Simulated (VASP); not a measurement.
# KSi4I3 (Pm-3m) in VASP: notebook, part 2 of 2

VASP 6.6.1. Earlier steps stand in the parts before.

## Step 3: Relaxation of cell and atoms, PBE

This run uses another cell than the first one, of 31.18 Å³/atom.

Contents of INCAR:

```
PREC     = Accurate       # precision mode
ENCUT    = 600            # plane-wave cutoff, eV
EDIFF    = 1E-7           # SCF threshold, eV
ISMEAR   = 0              # smearing method
SIGMA    = 0.1            # smearing width, eV
LREAL    = F              # projectors in reciprocal space
LASPH    = T              # aspherical terms in the spheres
NELM     = 100            # most SCF steps
ALGO     = Normal         # electronic algorithm
ISIF     = 3              # what is computed and relaxed
LWAVE    = F              # write WAVECAR
LCHARG   = F              # write CHGCAR
GGA      = PE             # functional
IBRION   = 2              # ionic algorithm
NSW      = 100            # ionic steps
EDIFFG   = -0.01          # ionic threshold
```

Contents of KPOINTS:

```
Automatic mesh
0
Gamma
  6 6 6
```

Contents of POSCAR:

```
KSi4I3
1.0
    6.2949517668      0.0000000000      0.0000000000
    0.0000000000      6.2949517668      0.0000000000
    0.0000000000      0.0000000000      6.2949517668
K Si I
1 4 3
Direct
    0.0000000000      0.0000000000      0.0000000000
    0.5000000000      0.0000000000      0.0000000000
    0.0000000000      0.5000000000      0.0000000000
    0.0000000000      0.0000000000      0.5000000000
    0.5000000000      0.5000000000      0.5000000000
    0.0000000000      0.5000000000      0.5000000000
    0.5000000000      0.0000000000      0.5000000000
    0.5000000000      0.5000000000      0.0000000000
```

Potentials or basis: VASP PAW PBE potentials, release 64 (K_sv, Si, I).

Command:

```bash
$ cat potpaw_PBE.64/K_sv/POTCAR potpaw_PBE.64/Si/POTCAR potpaw_PBE.64/I/POTCAR > POTCAR
$ mpirun -np 1 vasp_std > vasp.out
```

OUTCAR:

```text
PREC = Accurate
   ENCUT = 600
   EDIFF = 1E-7
   ISMEAR = 0
   LREAL = F
   LASPH = T
   NELM = 100
   ISIF = 3
   GGA = PE
   IBRION = 2
   NSW = 100
   EDIFFG = -0.01

 ion  position               nearest neighbor table
   1  0.000  0.000  0.000-   2 3.15   3 3.15   4 3.15   4 3.15   3 3.15   2 3.15
   2  0.500  0.000  0.000-   1 3.15   7 3.15   8 3.15   7 3.15   8 3.15   1 3.15
   3  0.000  0.500  0.000-   1 3.15   6 3.15   8 3.15   6 3.15   1 3.15   8 3.15
   4  0.000  0.000  0.500-   1 3.15   6 3.15   7 3.15   1 3.15   6 3.15   7 3.15
   5  0.500  0.500  0.500-   6 3.15   7 3.15   8 3.15   8 3.15   7 3.15   6 3.15
   6  0.000  0.500  0.500-   3 3.15   4 3.15   5 3.15   3 3.15   4 3.15   5 3.15
   7  0.500  0.000  0.500-   2 3.15   4 3.15   5 3.15   2 3.15   5 3.15   4 3.15
   8  0.500  0.500  0.000-   2 3.15   3 3.15   5 3.15   5 3.15   2 3.15   3 3.15

  LATTYP: Found a simple cubic cell.
 ALAT       =     6.2949517668

  Lattice vectors:

 A1 = (   6.2949517668,   0.0000000000,   0.0000000000)
 A2 = (   0.0000000000,   6.2949517668,   0.0000000000)
 A3 = (   0.0000000000,   0.0000000000,   6.2949517668)

Analysis of symmetry for initial positions (statically):
=====================================================================
 Subroutine PRICEL returns:
[... 169 lines left out ...]
--------------------------------------- Ionic step        1  -------------------------------------------

 number of electron      46.0000006 magnetization

 Free energy of the ion-electron system (eV)
  ---------------------------------------------------
  ext. energy  EPLUGINS =         0.00000000
  ---------------------------------------------------
  free energy    TOTEN  =       -19.72058985 eV

  energy without entropy =      -19.64227921  energy(sigma->0) =      -19.68143453

------------------------ aborting loop because EDIFF is reached ----------------------------------------

  FORCE on cell =-STRESS in cart. coord.  units (eV):
  Direction    XX          YY          ZZ          XY          YZ          ZX
  --------------------------------------------------------------------------------------
  -------------------------------------------------------------------------------------
  Total       -0.3977090     -0.3977090     -0.3977090      0.0000000      0.0000000      0.0000000
  in kB       -2.5544584     -2.5544584     -2.5544584      0.0000000      0.0000000      0.0000000
  external PRESSURE =      -2.5544584 kB  Pullay stress =       0.0000000 kB
[... 71 lines left out ...]
--------------------------------------- Ionic step        3  -------------------------------------------

 number of electron      46.0000004 magnetization

 Free energy of the ion-electron system (eV)
  ---------------------------------------------------
  ext. energy  EPLUGINS =         0.00000000
  ---------------------------------------------------
  free energy    TOTEN  =       -19.72268256 eV

  energy without entropy =      -19.64497126  energy(sigma->0) =      -19.68382691

 E-fermi :   4.5738     XC(G=0):  -8.6719

 val. band max:        4.5725484979   @ k =   0.5000   0.5000   0.0000
 cond. band min:       4.5873148769   @ k =   0.5000   0.1667   0.0000
 fundamental gap:      0.0147663790
 Fermi energy:         4.5738023870

 k-point     1 :       0.0000    0.0000    0.0000
  band No.  band energies     occupation
      1     -25.5016      2.00000
      2      -9.9183      2.00000
      3      -9.3241      2.00000
      4      -9.3241      2.00000
      5      -9.1099      2.00000
      6      -9.1099      2.00000
[... 644 lines left out ...]
  FREE ENERGIE OF THE ION-ELECTRON SYSTEM (eV)
  ---------------------------------------------------
  free  energy   TOTEN  =       -19.7226825600 eV

  energy  without entropy=      -19.6449712620  energy(sigma->0) =      -19.68382691

 reached required accuracy - stopping structural energy minimisation
```

CONTCAR:

```text
KSi4I3
   1.00000000000000
     6.2732818540797783    0.0000000000000000    0.0000000000000000
     0.0000000000000000    6.2732818540797783    0.0000000000000000
     0.0000000000000000    0.0000000000000000    6.2732818540797783
  K               Si              I
     1     4     3
Direct
     0.0000000000000000    0.0000000000000000    0.0000000000000000
     0.5000000000000000    0.0000000000000000    0.0000000000000000
     0.0000000000000000    0.5000000000000000    0.0000000000000000
     0.0000000000000000    0.0000000000000000    0.5000000000000000
     0.5000000000000000    0.5000000000000000    0.5000000000000000
     0.0000000000000000    0.5000000000000000    0.5000000000000000
     0.5000000000000000    0.0000000000000000    0.5000000000000000
     0.5000000000000000    0.5000000000000000    0.0000000000000000

  0.00000000E+00  0.00000000E+00  0.00000000E+00
  0.00000000E+00  0.00000000E+00  0.00000000E+00
  0.00000000E+00  0.00000000E+00  0.00000000E+00
  0.00000000E+00  0.00000000E+00  0.00000000E+00
  0.00000000E+00  0.00000000E+00  0.00000000E+00
  0.00000000E+00  0.00000000E+00  0.00000000E+00
  0.00000000E+00  0.00000000E+00  0.00000000E+00
  0.00000000E+00  0.00000000E+00  0.00000000E+00
```

Wall time 8.2 min (1 thread of Intel Xeon Platinum 8259CL at 2.50GHz (Skylake/Cascade Lake), shared host); peak memory 0.48 GiB.

Results:

```
Free energy                           : -19.7227 eV
Relaxed volume                        : 30.86 Å³/atom
Relaxed cell                          : a = 6.273 Å, b = 6.273 Å, c = 6.273 Å, α = 90.00°, β = 90.00°, γ = 90.00°
Space group after relaxing (to 0.1 Å) : Pm-3m (No. 221)
Energy gained by relaxing             : 0.3 meV/atom
Ionic steps                           : 3
Pressure after relaxing               : 0.0 GPa
```

Step by step:
```tsv
step	energy change (eV)	largest force (eV/Å)	pressure (GPa)	volume (Å³)
1	0.0000	0.0000	-0.26	249.45
2	-0.0019	0.0000	-0.08	247.66
3	-0.0021	0.0000	0.00	246.88
```

Final structure:
```
CELL_PARAMETERS angstrom
6.27328 0.00000 0.00000
0.00000 6.27328 0.00000
0.00000 0.00000 6.27328
ATOMIC_POSITIONS crystal
K 0.00000 0.00000 0.00000
Si 0.50000 0.00000 0.00000
Si 0.00000 0.50000 0.00000
Si 0.00000 0.00000 0.50000
Si 0.50000 0.50000 0.50000
I 0.00000 0.50000 0.50000
I 0.50000 0.00000 0.50000
I 0.50000 0.50000 0.00000
```

Caveat: the highest band isn't always empty, so the run may have too few bands; spin-orbit coupling is left out, which moves the levels of the heavy elements.

## Step 4: Single point, PBE

Contents of INCAR:

```
SYSTEM = KSi4I3
ALGO = Normal
EDIFF = 1E-6
ENCUT = 520
GGA = PE
ISIF = 2
ISMEAR = 0
LASPH = .True.
LCHARG = .False.
LREAL = .False.
LWAVE = .False.
NBANDS = 33
NELM = 100
PREC = Accurate
SIGMA = 0.1
```

Contents of KPOINTS:

```
k-points
0
Gamma
  6 6 6
  0 0 0
```

POSCAR, as its differences from that of step 3:

```diff
@@ -2,5 +2,5 @@
 1.0
-    6.2949517668      0.0000000000      0.0000000000
-    0.0000000000      6.2949517668      0.0000000000
-    0.0000000000      0.0000000000      6.2949517668
+    6.2749176448      0.0000000000      0.0000000000
+    0.0000000000      6.2749176448      0.0000000000
+    0.0000000000      0.0000000000      6.2749176448
 K Si I
```

Potentials or basis: VASP PAW PBE potentials, release 64 (K_sv, Si, I).

Command:

```bash
$ cat potpaw_PBE.64/K_sv/POTCAR potpaw_PBE.64/Si/POTCAR potpaw_PBE.64/I/POTCAR > POTCAR
$ mpirun -np 1 vasp_std > vasp.out
```

OUTCAR:

```text
SYSTEM = KSi4I3
   EDIFF = 1E-6
   ENCUT = 520
   GGA = PE
   ISIF = 2
   ISMEAR = 0
   LASPH = .True.
   LREAL = .False.
   NELM = 100
   PREC = Accurate

 ion  position               nearest neighbor table
   1  0.000  0.000  0.000-   2 3.14   3 3.14   4 3.14   4 3.14   3 3.14   2 3.14
   2  0.500  0.000  0.000-   1 3.14   7 3.14   8 3.14   7 3.14   8 3.14   1 3.14
   3  0.000  0.500  0.000-   1 3.14   6 3.14   8 3.14   6 3.14   1 3.14   8 3.14
   4  0.000  0.000  0.500-   1 3.14   6 3.14   7 3.14   1 3.14   6 3.14   7 3.14
   5  0.500  0.500  0.500-   6 3.14   7 3.14   8 3.14   8 3.14   7 3.14   6 3.14
[... 929 lines left out ...]
  in kB       -0.4606365     -0.4606365     -0.4606365     -0.0000000      0.0000000     -0.0000000
  external PRESSURE =      -0.4606365 kB  Pullay stress =       0.0000000 kB

 VOLUME and BASIS-vectors are now :
 -----------------------------------------------------------------------------
  energy-cutoff  :      520.00
  volume of cell :      247.07
      direct lattice vectors                 reciprocal lattice vectors
     6.274917645  0.000000000  0.000000000     0.159364641  0.000000000  0.000000000
     0.000000000  6.274917645  0.000000000     0.000000000  0.159364641  0.000000000
     0.000000000  0.000000000  6.274917645     0.000000000  0.000000000  0.159364641

 POSITION                                       TOTAL-FORCE (eV/Angst)
 -----------------------------------------------------------------------------------
      0.00000      0.00000      0.00000         0.000000      0.000000      0.000000
      3.13746      0.00000      0.00000         0.000000      0.000000      0.000000
      0.00000      3.13746      0.00000         0.000000      0.000000      0.000000
      0.00000      0.00000      3.13746         0.000000      0.000000      0.000000
      3.13746      3.13746      3.13746         0.000000      0.000000      0.000000
      0.00000      3.13746      3.13746         0.000000      0.000000      0.000000
      3.13746      0.00000      3.13746         0.000000      0.000000      0.000000
      3.13746      3.13746      0.00000         0.000000      0.000000      0.000000
 -----------------------------------------------------------------------------------
    total drift:                               -0.000000      0.000000      0.000000

  FREE ENERGIE OF THE ION-ELECTRON SYSTEM (eV)
  ---------------------------------------------------
  free  energy   TOTEN  =       -19.7269596300 eV

  energy  without entropy=      -19.6476470321  energy(sigma->0) =      -19.68730333
```

Run time: 2.1 min. Hardware: 1 thread of Intel Xeon Platinum 8259CL at 2.50GHz (Skylake/Cascade Lake), shared host; peak memory 0.41 GiB.

Results:

* Free energy: -19.7270 eV
* Pressure: 0.0 GPa
* Band gap on the k mesh: zero (bands 23 and 24 overlap by 1.06 eV)

Caveat: spin-orbit coupling is left out, which moves the levels of the heavy elements.

## Step 5: Single point, PBE

This run uses another cell than the first one, of 32.78 Å³/atom.

Contents of INCAR:

```
  PREC = Accurate
  ENCUT = 520
  EDIFF = 1E-6
  ISMEAR = 0
  SIGMA = 0.1
  LREAL = F
  LASPH = T
  NELM = 100
  ALGO = Normal
  ISIF = 2
  LWAVE = F
  LCHARG = F
  GGA = PE
  NBANDS = 33
```

Contents of KPOINTS:

```
Automatic mesh
0
Gamma
  2 2 2
```

POSCAR, as its differences from that of step 4:

```diff
@@ -2,5 +2,5 @@
 1.0
-    6.2749176448      0.0000000000      0.0000000000
-    0.0000000000      6.2749176448      0.0000000000
-    0.0000000000      0.0000000000      6.2749176448
+    6.4006507992      0.0000000000      0.0000000000
+    0.0000000000      6.4006507992      0.0000000000
+    0.0000000000      0.0000000000      6.4006507992
 K Si I
```

Potentials or basis: VASP PAW PBE potentials, release 64 (K_sv, Si, I).

Command:

```bash
$ cat potpaw_PBE.64/K_sv/POTCAR potpaw_PBE.64/Si/POTCAR potpaw_PBE.64/I/POTCAR > POTCAR
$ mpirun -np 1 vasp_std > vasp.out
```

OUTCAR:

```text
PREC = Accurate
   ENCUT = 520
   EDIFF = 1E-6
   ISMEAR = 0
   LREAL = F
   LASPH = T
   NELM = 100
   ISIF = 2
   GGA = PE

 ion  position               nearest neighbor table
   1  0.000  0.000  0.000-   2 3.20   3 3.20   4 3.20   4 3.20   3 3.20   2 3.20
   2  0.500  0.000  0.000-   1 3.20   7 3.20   8 3.20   7 3.20   8 3.20   1 3.20
   3  0.000  0.500  0.000-   1 3.20   6 3.20   8 3.20   6 3.20   1 3.20   8 3.20
   4  0.000  0.000  0.500-   1 3.20   6 3.20   7 3.20   1 3.20   6 3.20   7 3.20
   5  0.500  0.500  0.500-   6 3.20   7 3.20   8 3.20   8 3.20   7 3.20   6 3.20
   6  0.000  0.500  0.500-   3 3.20   4 3.20   5 3.20   3 3.20   4 3.20   5 3.20
   7  0.500  0.000  0.500-   2 3.20   4 3.20   5 3.20   2 3.20   5 3.20   4 3.20
   8  0.500  0.500  0.000-   2 3.20   3 3.20   5 3.20   5 3.20   2 3.20   3 3.20

  LATTYP: Found a simple cubic cell.
 ALAT       =     6.4006507992

  Lattice vectors:

 A1 = (   6.4006507992,   0.0000000000,   0.0000000000)
 A2 = (   0.0000000000,   6.4006507992,   0.0000000000)
 A3 = (   0.0000000000,   0.0000000000,   6.4006507992)

Analysis of symmetry for initial positions (statically):
=====================================================================
 Subroutine PRICEL returns:
 Original cell was already a primitive cell.

 Routine SETGRP: Setting up the symmetry group for a
 simple cubic supercell.

 Subroutine GETGRP returns: Found 48 space group operations
 (whereof 48 operations were pure point group operations)
 out of a pool of 48 trial point group operations.

The static configuration has the point symmetry O_h .

Analysis of symmetry for dynamics (positions and initial velocities):
=====================================================================
 Subroutine PRICEL returns:
 Original cell was already a primitive cell.

 Routine SETGRP: Setting up the symmetry group for a
 simple cubic supercell.
[... 119 lines left out ...]
  Thomas-Fermi vector in A             =   2.041294
   LORBIT       =      0    0 simple, 1 ext, 2 COOP (PROOUT), +10 PAW based schemes
   GGA     = PE    functional components
   LHFCALC =     F    Hartree Fock is set to
   AEXX    =    0.0000 exact exchange contribution
   IVDW    =     0    specifies the selected vdW correction
   LEPSILON=     F    determine dielectric tensor
   LRPA    =     F    only Hartree local field effects (RPA)
 non-spin polarized calculation
 Gauss-broadening in eV      SIGMA  =   0.10
  energy-cutoff  :      520.00
  volume of cell :      262.22
 maximum number of plane-waves:      7120
 NGX is ok and might be reduce to    48
   NGX = 23   NGY = 23   NGZ = 23

 number of electron      46.0000007 magnetization

 Free energy of the ion-electron system (eV)
  ---------------------------------------------------
  ext. energy  EPLUGINS =         0.00000000
  ---------------------------------------------------
  free energy    TOTEN  =       -19.00579619 eV

  energy without entropy =      -18.91129149  energy(sigma->0) =      -18.95854384

 E-fermi :   3.8301     XC(G=0):  -8.4338

 val. band max:        3.8121241187   @ k =   0.5000   0.5000   0.5000
 cond. band min:       3.8578421639   @ k =   0.5000   0.0000   0.0000
 fundamental gap:      0.0457180452
 Fermi energy:         3.8301421686

 k-point     1 :       0.0000    0.0000    0.0000
  band No.  band energies     occupation
      1     -26.3370      2.00000
      2     -10.0006      2.00000
      3      -9.9149      2.00000
      4      -9.9149      2.00000
      5      -9.9149      2.00000
      6      -9.4840      2.00000
[... 133 lines left out ...]
     32       3.9076      0.27361
     33       9.1703      0.00000

------------------------ aborting loop because EDIFF is reached ----------------------------------------

  FORCE on cell =-STRESS in cart. coord.  units (eV):
  Direction    XX          YY          ZZ          XY          YZ          ZX
  --------------------------------------------------------------------------------------
  -------------------------------------------------------------------------------------
  Total       -0.1052359     -0.1052359     -0.1052359     -0.0000000      0.0000000     -0.0000000
  in kB       -0.6429870     -0.6429870     -0.6429870     -0.0000000      0.0000000     -0.0000000
  external PRESSURE =      -0.6429870 kB  Pullay stress =       0.0000000 kB

 VOLUME and BASIS-vectors are now :
 -----------------------------------------------------------------------------
  energy-cutoff  :      520.00
  volume of cell :      262.22
      direct lattice vectors                 reciprocal lattice vectors
     6.400650799  0.000000000  0.000000000     0.156234113  0.000000000  0.000000000
     0.000000000  6.400650799  0.000000000     0.000000000  0.156234113  0.000000000
     0.000000000  0.000000000  6.400650799     0.000000000  0.000000000  0.156234113

 POSITION                                       TOTAL-FORCE (eV/Angst)
 -----------------------------------------------------------------------------------
      0.00000      0.00000      0.00000         0.000000      0.000000      0.000000
      3.20033      0.00000      0.00000         0.000000      0.000000      0.000000
      0.00000      3.20033      0.00000         0.000000      0.000000      0.000000
      0.00000      0.00000      3.20033         0.000000      0.000000      0.000000
      3.20033      3.20033      3.20033         0.000000      0.000000      0.000000
      0.00000      3.20033      3.20033         0.000000      0.000000      0.000000
      3.20033      0.00000      3.20033         0.000000      0.000000      0.000000
      3.20033      3.20033      0.00000         0.000000      0.000000      0.000000
 -----------------------------------------------------------------------------------
    total drift:                               -0.000000      0.000000      0.000000

  FREE ENERGIE OF THE ION-ELECTRON SYSTEM (eV)
  ---------------------------------------------------
  free  energy   TOTEN  =       -19.0057961924 eV

  energy  without entropy=      -18.9112914891  energy(sigma->0) =      -18.95854384
```

OSZICAR:

```text
N       E                     dE             d eps       ncg     rms          rms(c)
DAV:   1     0.209795856634E+03    0.20980E+03   -0.17232E+04   264   0.114E+03
DAV:   2    -0.218655552819E+01   -0.21198E+03   -0.20261E+03   349   0.205E+02
DAV:   3    -0.184478131012E+02   -0.16261E+02   -0.15960E+02   328   0.518E+01
DAV:   4    -0.194576039623E+02   -0.10098E+01   -0.10060E+01   431   0.112E+01
DAV:   5    -0.194663536837E+02   -0.87497E-02   -0.87485E-02   344   0.112E+00    0.135E+01
DAV:   6    -0.195919534824E+02   -0.12560E+00   -0.35181E+00   326   0.346E+00    0.977E+00
DAV:   7    -0.191632017821E+02    0.42875E+00   -0.30922E+00   326   0.305E+00    0.701E+00
DAV:   8    -0.190324541541E+02    0.13075E+00   -0.69831E-01   319   0.155E+00    0.300E+00
DAV:   9    -0.190141895719E+02    0.18265E-01   -0.37843E-02   318   0.871E-01    0.943E-01
DAV:  10    -0.190060744269E+02    0.81151E-02   -0.38733E-03   311   0.336E-01    0.379E-01
DAV:  11    -0.190058142544E+02    0.26017E-03   -0.88107E-04   285   0.112E-01    0.755E-02
DAV:  12    -0.190058060869E+02    0.81675E-05   -0.12404E-04   334   0.420E-02    0.978E-02
DAV:  13    -0.190057960846E+02    0.10002E-04   -0.26339E-05   299   0.197E-02    0.169E-02
DAV:  14    -0.190057961924E+02   -0.10782E-06   -0.17130E-06   262   0.567E-03
   1 F= -.19005796E+02 E0= -.18958544E+02  d E =-.945047E-01
```

Run time: 36 s. Hardware: 1 thread of Intel Xeon Platinum 8259CL at 2.50GHz (Skylake/Cascade Lake), shared host; peak memory 0.32 GiB.

Results:

| Property | Result |
| --- | --- |
| Free energy | -19.0058 eV |
| Pressure | -0.1 GPa |
| Band gap on the k mesh | zero (bands 23 and 24 overlap by 0.85 eV) |

Caveat: the k points lie up to 0.49 Å⁻¹ apart, too coarse for converged energies and pressures of a metal; spin-orbit coupling is left out, which moves the levels of the heavy elements.

## Step 6: Overview

| task | cell | k mesh | cutoff (eV) | gap on the mesh (eV) | pressure (GPa) |
| --- | --- | --- | --- | --- | --- |
| single point | a = 6.275 Å, 8 atoms | 6 × 6 × 6 | 520 | none | 0.0 |
| relaxation of cell and atoms | relaxed from a = 6.295 Å, 8 atoms | 6 × 6 × 6 | 600 | - | 0.0 |
| single point | a = 6.401 Å, 8 atoms | 2 × 2 × 2 | 520 | none | -0.1 |

Alike in all rows: level PBE; potentials or basis VASP PAW PBE potentials, release 64 (K_sv, Si, I); no spin polarisation; smearing gaussian 0.1 eV.

Caveats: some runs use coarse meshes; spin-orbit coupling is left out, which moves the levels of the heavy elements; the highest band isn't always empty, so the run may have too few bands (at least some runs).

Total energies depend on the potentials used, so only differences within one code and one set of settings carry meaning.

The gap in the log of VASP goes by the Fermi energy; the results here count the filled bands.

Checking the settings:

The output of one of the VASP runs behind these results (KSi4I3, PBE, 6×6×6 mesh) holds a warning:

```
Your highest band is occupied at some k-points! Unless you are
performing a calculation for an insulator or semiconductor, without
unoccupied bands, you have included TOO FEW BANDS!! Please increase
the parameter NBANDS in file INCAR to ensure that the highest band
is unoccupied at all k-points. It is always recommended to include
a few unoccupied bands to accelerate the convergence of
molecular-dynamics runs (even for insulators or semiconductors),
since the presence of unoccupied bands improves wavefunction
prediction and helps to suppress 'band-crossings'.
```

With 28 bands the highest one wasn't always empty. A run without an empty band can't tell whether further states should be occupied, and if they should, its results are off.

The run was repeated with this line in the INCAR, all else as before:

```
NBANDS = 40
```

The warning no longer appears.

|  | first run | second run |
| --- | --- | --- |
| energy per atom, σ → 0 (eV) | -2.4605 | -2.4609 |
| relaxed volume per atom (Å³) | 30.86 | 30.84 |
| relaxed length of the first cell vector (Å) | 6.273 | 6.272 |

Here the values hardly move, which could only be known by checking.

Both runs used VASP 6.6.1, the later one in a build with local bug fixes. The second took 5.5 min on one core of an Intel Xeon 6975P-C, on a shared host.
